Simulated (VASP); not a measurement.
A run of VASP 6.6.1 is set up as follows.

File INCAR:

```
SYSTEM = Li
PREC = Accurate
ENCUT = 300
EDIFF = 1E-7
ISMEAR = 0
SIGMA = 0.1
LREAL = .False.
LASPH = .True.
NELM = 80
ALGO = Normal
ISIF = 3
LWAVE = .False.
LCHARG = .False.
GGA = PS
IBRION = 2
NSW = 90
EDIFFG = -0.005
```

Contents of KPOINTS:

```
regular mesh
0
Gamma
  16 16 16
  0 0 0
```

The input POSCAR:

```
Li
1.0
   -1.7392550000      1.7392550000      1.7392550000
    1.7392550000     -1.7392550000      1.7392550000
    1.7392550000      1.7392550000     -1.7392550000
Li
1
Direct
    0.0000000000      0.0000000000      0.0000000000
```

Potentials or basis: VASP PAW PBE potentials, recommended.

Run with:

```sh
$ cat potpaw_PBE.64/Li_sv/POTCAR > POTCAR
$ mpirun -np 1 vasp_std > vasp.out
```

Question: Estimate the space group after relaxing.

Answer: Im-3m (No. 229).

Question: Predict the energy gained by relaxing.

Answer: 219.4 meV/atom.

Question: What does it give for the relaxed volume?

Answer: 14.61 Å³/atom.

Question: Estimate the relaxed cell.

Answer: a = 2.667 Å, b = 2.667 Å, c = 2.667 Å, α = 109.47°, β = 109.47°, γ = 109.47°.

Step by step:
| step | energy change (eV) | largest force (eV/Å) | pressure (GPa) | volume (Å³) |
| --- | --- | --- | --- | --- |
| 1 | 0.0000 | 0.0000 | -7.53 | 21.05 |
| 2 | -0.1286 | 0.0000 | -6.55 | 18.18 |
| 3 | -0.2149 | 0.0000 | -2.06 | 15.28 |
| 4 | -0.2186 | 0.0000 | 0.96 | 14.32 |
| 5 | -0.2194 | 0.0000 | -0.05 | 14.61 |

Caveat: the volume moved by over fifteen percent; the PAW data sets were made with another functional, which shifts forces and pressure a little; the volume moved by -31 % from the deposited cell, more than functionals usually miss. Zero-point motion and thermal expansion aren't in these numbers.

Timing: the PBEsol cell relaxation behind this took 10 s of wall time on one MPI rank of Intel Xeon 6975P-C (Granite Rapids). The host was shared, so the time is rough.

Checking the settings:

A setting needs another look in the VASP run above. ENCUT = 300 eV lies below the default cutoff (ENMAX) of the Li_sv potential. An incomplete basis shows most in the stress, where it acts as a false pressure (Pulay stress), and so also in a relaxed cell. The usual choice for stresses is about 1.3 times the largest ENMAX.

So the calculation was run again with this line in the INCAR, all else as before:

```
ENCUT = 650
```

|  | first run | second run |
| --- | --- | --- |
| relaxed volume per atom (Å³) | 14.61 | 19.99 |
| relaxed length of the first cell vector (Å) | 2.667 | 2.961 |

With the change the relaxed volume per atom grows by 5.38 Å³ (37 %). As far as this setting goes, the second run's values are the better ones. The other settings and the input cell are as before, and weren't tested.

Both runs used VASP 6.6.1, the later one in a build with local bug fixes that don't change this comparison. The second took 17 s on one core of an Intel Xeon 6975P-C, on a shared host.
